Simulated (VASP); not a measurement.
# Quasiparticle energies of HgS (Metacinnabar) in VASP, part 3 of 7

Aim: the quasiparticle gap of HgS (Metacinnabar), and what it costs to get it. The cell is of the zinc-blende type, one of the forms listed for this formula, which need not be the common one. The start is a cell from a database of measured crystal structures.

VASP 6.6.1, plane waves and PAW; the level of theory is named at each step.

So far, gap on the k-mesh (eV): step 4 (a start with a gap) 0.432.

### Step 6. evGW0

This step: evGW0 on HSE06; plane waves and PAW (Hg_sv_GW, S_GW) (VASP 6.6.1).

The lowest NBANDSGW levels in G are updated for four passes while W stays fixed, so the result depends less on the starting levels.

INCAR

```
SYSTEM = HgS
PREC = Accurate
ENCUT = 330
ISMEAR = 0
SIGMA = 0.01
LREAL = .FALSE.
LHFCALC = .TRUE.
AEXX = 0.25
GGA = PE
HFSCREEN = 0.2
LASPH = .TRUE.
NBANDS = 276
PRECFOCK = Fast
ALGO = EVGW0
NELMGW = 4
ENCUTGW = 180
NOMEGA = 48
NBANDSGW = 24
LWAVE = .FALSE.
LCHARG = .FALSE.
```

POSCAR

```
HgS
1.0
    0.0000000000      2.9258500000      2.9258500000
    2.9258500000      0.0000000000      2.9258500000
    2.9258500000      2.9258500000      0.0000000000
Hg S
1 1
Direct
    0.0000000000      0.0000000000      0.0000000000
    0.7500000000      0.7500000000      0.7500000000
```

KPOINTS

```
Automatic mesh
0
Gamma
6 6 6
0 0 0
```

PAW data sets: Hg_sv_GW and S_GW (LDA family, release 64).

The WAVECAR or CHGCAR of an earlier step is read.

Started as:

```console
$ mpirun -np 4 vasp_std
```

Output:

```text
[banner, memory and clock lines left out]
running    4 mpi-ranks, on    1 nodes
 distrk:  each k-point on    4 cores,    1 groups
 distr:  one band on    1 cores,    4 groups

 POSCAR found type information on POSCAR HgS
 POSCAR found :  2 types and       2 ions
 [... a notice as in an earlier step ...]

|                                                                             |
|           W    W    AA    RRRRR   N    N  II  N    N   GGGG   !!!           |
|           W    W   A  A   R    R  NN   N  II  NN   N  G    G  !!!           |
|           W    W  A    A  R    R  N N  N  II  N N  N  G       !!!           |
|           W WW W  AAAAAA  RRRRR   N  N N  II  N  N N  G  GGG   !            |
|           WW  WW  A    A  R   R   N   NN  II  N   NN  G    G                |
|           W    W  A    A  R    R  N    N  II  N    N   GGGG   !!!           |
|                                                                             |
|     The default for ENCUTGWSOFT is different in this version of VASP.       |
|     please manually set ENCUTGWSOFT =180 in the INCAR file.                 |
|                                                                             |

 LDA part: xc-table for (Slater+PW92), standard interpolation
 found WAVECAR, reading the header
 POSCAR, INCAR and KPOINTS ok, starting setup
 FFT: planning ... GRIDC
 FFT: planning ... GRID_SOFT
 FFT: planning ... GRID
 reading WAVECAR
 the WAVECAR file was read successfully
 initial charge from wavefunction
 available memory per node:    142.11 GB, setting MAXMEM to    145525

 The Fermi energy was updated, please check that it is located mid-gap
 values below the HOMO (VB) or above the LUMO (CB) will cause erroneous energies
 E-fermi :   3.3221

 calculate exact exchange contribution
 the WAVEDER file was read successfully
|                                                                             |
|           W    W    AA    RRRRR   N    N  II  N    N   GGGG   !!!           |
|           W    W   A  A   R    R  NN   N  II  NN   N  G    G  !!!           |
|           W    W  A    A  R    R  N N  N  II  N N  N  G       !!!           |
|           W WW W  AAAAAA  RRRRR   N  N N  II  N  N N  G  GGG   !            |
|           WW  WW  A    A  R   R   N   NN  II  N   NN  G    G                |
|           W    W  A    A  R    R  N    N  II  N    N   GGGG   !!!           |
|                                                                             |
|     Automatic setting of frequency mesh for GW failed. Frequency mesh       |
|     properly not suitable for determining QP energies. Consider             |
|     increasing number of kpoints.                                           |
|                                                                             |

energies w=
    0.000    0.000    1.732    0.000    3.457    0.000    5.169    0.000
    6.862    0.000    8.531    0.000   10.175    0.000   11.789    0.000
   13.375    0.000   14.931    0.000   16.461    0.000   17.965    0.000
   19.447    0.000   20.911    0.000   22.361    0.000   23.802    0.000
   25.238    0.000   26.675    0.000   28.120    0.000   29.577    0.000
   31.054    0.000   32.559    0.000   34.099    0.000   35.684    0.000
   37.323    0.000   39.029    0.000   40.814    0.000   42.694    0.000
   44.686    0.000   46.811    0.000   49.096    0.000   51.569    0.000
   54.270    0.000   57.244    0.000   60.550    0.000   64.262    0.000
   68.477    0.000   73.321    0.000   78.966    0.000   85.646    0.000
   93.694    0.000  103.593    0.000  116.080    0.000  132.326    0.000
  154.320    0.000  185.726    0.000  234.119    0.000  318.103    0.000
 responsefunction array rank=     288
 LDA part: xc-table for (Slater+PW92), standard interpolation

 min. memory requirement per mpi rank    557.7 MB, per node   2230.9 MB

 allocating  12 responsefunctions rank=   288
 shmem allocating  48 responsefunctions rank=   288
 response function shared by NCSHMEM nodes    1
 Doing           12  frequencies on each core in blocks of           48
NQ=   1    0.0000    0.0000    0.0000,
|.........|.........|.........|.........|.........|.........|.........|.........
 performed       1688000 updates of chi_q(r,r)
 total number of BLAS operations       1082.15 Gflops
NQ=   2    0.1667    0.0000    0.0000,
|.........|.........|.........|.........|.........|.........|.........|.........
 performed       4277000 updates of chi_q(r,r)
 total number of BLAS operations       2671.87 Gflops
NQ=   3    0.3333    0.0000    0.0000,
|.........|.........|.........|.........|.........|.........|.........|.........
 performed       6866000 updates of chi_q(r,r)
 total number of BLAS operations       4307.84 Gflops
NQ=   4    0.5000    0.0000    0.0000,
|.........|.........|.........|.........|.........|.........|.........|.........
 performed       9137000 updates of chi_q(r,r)
 total number of BLAS operations       5652.51 Gflops
NQ=   5    0.1667    0.1667    0.0000,
|.........|.........|.........|.........|.........|.........|.........|.........
 performed      11726000 updates of chi_q(r,r)
 total number of BLAS operations       7311.85 Gflops
NQ=   6    0.3333    0.1667    0.0000,
|.........|.........|.........|.........|.........|.........|.........|.........
 performed      15455000 updates of chi_q(r,r)
 total number of BLAS operations       9752.10 Gflops
NQ=   7    0.5000    0.1667    0.0000,
|.........|.........|.........|.........|.........|.........|.........|.........
 performed      19184000 updates of chi_q(r,r)
 total number of BLAS operations      11910.87 Gflops
NQ=   8   -0.3333    0.1667    0.0000,
|.........|.........|.........|.........|.........|.........|.........|.........
 performed      22913000 updates of chi_q(r,r)
 total number of BLAS operations      14134.32 Gflops
NQ=   9   -0.1667    0.1667    0.0000,
|.........|.........|.........|.........|.........|.........|.........|.........
 performed      26218000 updates of chi_q(r,r)
 total number of BLAS operations      16192.58 Gflops
NQ=  10    0.3333    0.3333    0.0000,
|.........|.........|.........|.........|.........|.........|.........|.........
 performed      28807000 updates of chi_q(r,r)
 total number of BLAS operations      17748.06 Gflops
NQ=  11    0.5000    0.3333    0.0000,
|.........|.........|.........|.........|.........|.........|.........|.........
 performed      32536000 updates of chi_q(r,r)
 total number of BLAS operations      19955.25 Gflops
NQ=  12   -0.3333    0.3333    0.0000,
|.........|.........|.........|.........|.........|.........|.........|.........
 performed      35841000 updates of chi_q(r,r)
[...]
total number of BLAS operations      27760.91 Gflops
NQ=  16   -0.3333    0.5000    0.1667,
|.........|.........|.........|.........|.........|.........|.........|.........
 performed      49285000 updates of chi_q(r,r)
 total number of BLAS operations      29639.32 Gflops
 resolving degeneracies of screened two electron integrals

 calculate QP shifts <psi_nk| G(iteration)W_0 |psi_nk>: iteration 2
 allocating  12 responsefunctions rank=   288
 shmem allocating  48 responsefunctions rank=   288
 response function shared by NCSHMEM nodes    1
 Doing           12  frequencies on each core in blocks of           48
NQ=   1    0.0000    0.0000    0.0000,
|.........|.........|.........|.........|.........|.........|.........|.........
 performed       1688000 updates of chi_q(r,r)
 total number of BLAS operations       1082.15 Gflops
NQ=   2    0.1667    0.0000    0.0000,
|.........|.........|.........|.........|.........|.........|.........|.........
 performed       4277000 updates of chi_q(r,r)
 total number of BLAS operations       2671.87 Gflops
NQ=   3    0.3333    0.0000    0.0000,
|.........|.........|.........|.........|.........|.........|.........|.........
 performed       6866000 updates of chi_q(r,r)
 total number of BLAS operations       4307.84 Gflops
NQ=   4    0.5000    0.0000    0.0000,
|.........|.........|.........|.........|.........|.........|.........|.........
 performed       9137000 updates of chi_q(r,r)
 total number of BLAS operations       5652.51 Gflops
NQ=   5    0.1667    0.1667    0.0000,
|.........|.........|.........|.........|.........|.........|.........|.........
 performed      11726000 updates of chi_q(r,r)
 total number of BLAS operations       7311.85 Gflops
NQ=   6    0.3333    0.1667    0.0000,
|.........|.........|.........|.........|.........|.........|.........|.........
 performed      15455000 updates of chi_q(r,r)
 total number of BLAS operations       9752.10 Gflops
NQ=   7    0.5000    0.1667    0.0000,
|.........|.........|.........|.........|.........|.........|.........|.........
 performed      19184000 updates of chi_q(r,r)
 total number of BLAS operations      11910.87 Gflops
NQ=   8   -0.3333    0.1667    0.0000,
|.........|.........|.........|.........|.........|.........|.........|.........
 performed      22913000 updates of chi_q(r,r)
 total number of BLAS operations      14134.32 Gflops
NQ=   9   -0.1667    0.1667    0.0000,
|.........|.........|.........|.........|.........|.........|.........|.........
 performed      26218000 updates of chi_q(r,r)
 total number of BLAS operations      16192.58 Gflops
NQ=  10    0.3333    0.3333    0.0000,
|.........|.........|.........|.........|.........|.........|.........|.........
 performed      28807000 updates of chi_q(r,r)
 total number of BLAS operations      17748.06 Gflops
NQ=  11    0.5000    0.3333    0.0000,
|.........|.........|.........|.........|.........|.........|.........|.........
 performed      32536000 updates of chi_q(r,r)
 total number of BLAS operations      19955.25 Gflops
NQ=  12   -0.3333    0.3333    0.0000,
|.........|.........|.........|.........|.........|.........|.........|.........
 performed      35841000 updates of chi_q(r,r)
 total number of BLAS operations      21854.41 Gflops
NQ=  13    0.5000    0.5000    0.0000,
|.........|.........|.........|.........|.........|.........|.........|.........
 performed      37927000 updates of chi_q(r,r)
 total number of BLAS operations      22931.27 Gflops
NQ=  14    0.5000    0.3333    0.1667,
|.........|.........|.........|.........|.........|.........|.........|.........
 performed      42053000 updates of chi_q(r,r)
 total number of BLAS operations      25409.74 Gflops
NQ=  15   -0.3333    0.3333    0.1667,
|.........|.........|.........|.........|.........|.........|.........|.........
 performed      45967000 updates of chi_q(r,r)
 total number of BLAS operations      27760.91 Gflops
NQ=  16   -0.3333    0.5000    0.1667,
|.........|.........|.........|.........|.........|.........|.........|.........
 performed      49285000 updates of chi_q(r,r)
 total number of BLAS operations      29639.32 Gflops
 resolving degeneracies of screened two electron integrals

 calculate QP shifts <psi_nk| G(iteration)W_0 |psi_nk>: iteration 3
 allocating  12 responsefunctions rank=   288
 shmem allocating  48 responsefunctions rank=   288
 response function shared by NCSHMEM nodes    1
 Doing           12  frequencies on each core in blocks of           48
NQ=   1    0.0000    0.0000    0.0000,
|.........|.........|.........|.........|.........|.........|.........|.........
 performed       1688000 updates of chi_q(r,r)
 total number of BLAS operations       1082.15 Gflops
NQ=   2    0.1667    0.0000    0.0000,
|.........|.........|.........|.........|.........|.........|.........|.........
 performed       4277000 updates of chi_q(r,r)
 total number of BLAS operations       2671.87 Gflops
NQ=   3    0.3333    0.0000    0.0000,
|.........|.........|.........|.........|.........|.........|.........|.........
 performed       6866000 updates of chi_q(r,r)
 total number of BLAS operations       4307.84 Gflops
NQ=   4    0.5000    0.0000    0.0000,
|.........|.........|.........|.........|.........|.........|.........|.........
 performed       9137000 updates of chi_q(r,r)
 total number of BLAS operations       5652.51 Gflops
NQ=   5    0.1667    0.1667    0.0000,
|.........|.........|.........|.........|.........|.........|.........|.........
 performed      11726000 updates of chi_q(r,r)
 total number of BLAS operations       7311.85 Gflops
NQ=   6    0.3333    0.1667    0.0000,
|.........|.........|.........|.........|.........|.........|.........|.........
 performed      15455000 updates of chi_q(r,r)
 total number of BLAS operations       9752.10 Gflops
NQ=   7    0.5000    0.1667    0.0000,
|.........|.........|.........|.........|.........|.........|.........|.........
 performed      19184000 updates of chi_q(r,r)
 total number of BLAS operations      11910.87 Gflops
NQ=   8   -0.3333    0.1667    0.0000,
|.........|.........|.........|.........|.........|.........|.........|.........
 performed      22913000 updates of chi_q(r,r)
 total number of BLAS operations      14134.32 Gflops
NQ=   9   -0.1667    0.1667    0.0000,
|.........|.........|.........|.........|.........|.........|.........|.........
 performed      26218000 updates of chi_q(r,r)
 total number of BLAS operations      16192.58 Gflops
NQ=  10    0.3333    0.3333    0.0000,
|.........|.........|.........|.........|.........|.........|.........|.........
 performed      28807000 updates of chi_q(r,r)
 total number of BLAS operations      17748.06 Gflops
NQ=  11    0.5000    0.3333    0.0000,
|.........|.........|.........|.........|.........|.........|.........|.........
 performed      32536000 updates of chi_q(r,r)
 total number of BLAS operations      19955.25 Gflops
NQ=  12   -0.3333    0.3333    0.0000,
|.........|.........|.........|.........|.........|.........|.........|.........
 performed      35841000 updates of chi_q(r,r)
 total number of BLAS operations      21854.41 Gflops
NQ=  13    0.5000    0.5000    0.0000,
|.........|.........|.........|.........|.........|.........|.........|.........
 performed      37927000 updates of chi_q(r,r)
 total number of BLAS operations      22931.27 Gflops
NQ=  14    0.5000    0.3333    0.1667,
|.........|.........|.........|.........|.........|.........|.........|.........
 performed      42053000 updates of chi_q(r,r)
 total number of BLAS operations      25409.74 Gflops
NQ=  15   -0.3333    0.3333    0.1667,
|.........|.........|.........|.........|.........|.........|.........|.........
 performed      45967000 updates of chi_q(r,r)
 total number of BLAS operations      27760.91 Gflops
NQ=  16   -0.3333    0.5000    0.1667,
|.........|.........|.........|.........|.........|.........|.........|.........
 performed      49285000 updates of chi_q(r,r)
 total number of BLAS operations      29639.32 Gflops
 resolving degeneracies of screened two electron integrals

 calculate QP shifts <psi_nk| G(iteration)W_0 |psi_nk>: iteration 4
 entering main loop
```

Elapsed: 37 min, on 4 MPI ranks of Intel Xeon 6975P-C (Granite Rapids), shared host; peak memory 2.6 GiB; 2.5 h of CPU time.

### Going back to the frequency grid

The log of the run of step 6 holds a warning that should have been acted on:

```text
 -----------------------------------------------------------------------------
|                                                                             |
|           W    W    AA    RRRRR   N    N  II  N    N   GGGG   !!!           |
|           W    W   A  A   R    R  NN   N  II  NN   N  G    G  !!!           |
|           W    W  A    A  R    R  N N  N  II  N N  N  G       !!!           |
|           W WW W  AAAAAA  RRRRR   N  N N  II  N  N N  G  GGG   !            |
|           WW  WW  A    A  R   R   N   NN  II  N   NN  G    G                |
|           W    W  A    A  R    R  N    N  II  N    N   GGGG   !!!           |
|                                                                             |
|     Automatic setting of frequency mesh for GW failed. Frequency mesh       |
|     properly not suitable for determining QP energies. Consider             |
|     increasing number of kpoints.                                           |
|                                                                             |
 -----------------------------------------------------------------------------
```

The input set NOMEGA = 48 and nothing else about the grid, which reaches 318 eV with a spacing of 1.64 eV near 10 eV. Its first step, 1.73 eV, is too large beside a starting gap of 0.43 eV. The warning suggests more k points, but the grid itself can be refined on the same mesh. Unless CSHIFT is set, fewer frequencies also mean a wider broadening of the response, and a wide broadening shifts the quasiparticle levels.

The cure is more frequencies, with the end of the grid's dense part (OMEGAMAX) set by hand. CSHIFT is fixed as well, or the broadening would change with every grid. After a fresh ground state and empty bands, the GW step runs with these changes:

```diff
-NOMEGA = 48
+NOMEGA = 384
+MAXMEM = 1400
+OMEGAMAX = 30
+CSHIFT = 0.2
```

MAXMEM only caps each rank's memory. Started by `mpirun -np 12 vasp_std`, it gives these band edges in OUTCAR:

```text
 k-point   1 :       0.0000    0.0000    0.0000
  band No. old QP-enery  QP-energies   sigma(KS)   T+V_ion+V_H  V^pw_x(r,r')   Z            occupation Imag(sigma)
    ...
     13       2.9809       2.9797     -16.5388      19.5180     -18.2871       0.7269       2.0000       0.0508
     14       3.3418       3.3406     -11.6156      14.9557      -8.1696       0.7541       0.0000      -0.0563
```

All runs of the test:

| run | NOMEGA | OMEGAMAX (eV) | CSHIFT (eV) | spacing near 10 eV (eV) | grid warning | gap (eV) | wall time |
| --- | --- | --- | --- | --- | --- | --- | --- |
| first run | 48 | default | default | 1.64 | yes | 0.947 | 37 min |
| the same again | 48 | default | default | 1.64 | yes | 0.947 | 32 min |
| test | 192 | 30 | 0.4 | 0.16 | no | 0.428 | 34 min |
| test | 192 | 30 | 0.2 | 0.16 | no | 0.362 | 37 min |
| rerun | 384 | 30 | 0.2 | 0.15 | no | 0.361 | 56 min |
| test | 384 | 30 | 0.1 | 0.15 | no | 0.334 | 90 min |

Doubling the grid from 192 to 384 points moves the gap by 1 meV, and the warning is gone. By the logs the larger grid is hardly any finer near 10 eV, so it doesn't test the spacing there. Halving the broadening from 0.4 to 0.2 eV moves it by 66 meV, and halving it again by 27 meV. Apart from that spacing, the frequency integration is now good to about 0.06 eV. The first run was on 4 MPI ranks of Intel Xeon 6975P-C (Granite Rapids), shared host. The new runs used another build of VASP 6.6.1, on 12 MPI ranks of AMD EPYC (Zen 4) in a virtual machine, shared host.

The quasiparticle gap on this mesh is 0.36 eV, not 0.95 eV: the first grid put it 0.59 eV (163 %) too high. The GW correction to the starting gap is -0.07 eV in place of +0.52 eV. Anything else that rests on VASP's first quasiparticle levels still carries the first grid's error. The reruns keep the bands, response cutoff and k mesh of the first, so they say nothing about convergence in those.

[end of part 3 of 7]

[Lines on the potential files, build, host, timing and source positions are cut from VASP's logs without a mark.]

[Logs are printed without paths, hosts, clocks, repeated set-up lines and the standing remarks that a program may print on its own settings, such as how far it seeks lower states.]

[Hosts, paths, dates, database ids (printed as entryN), source tags and the programs' standing remarks are cut or masked in the printed files.]

[Pressures printed for these runs are not shown converged in the cutoff: they can be off by several GPa and have the wrong sign.]

[In band tables of VASP the shares of atoms and orbitals are scaled to a sum of 1 inside the atoms' spheres.]
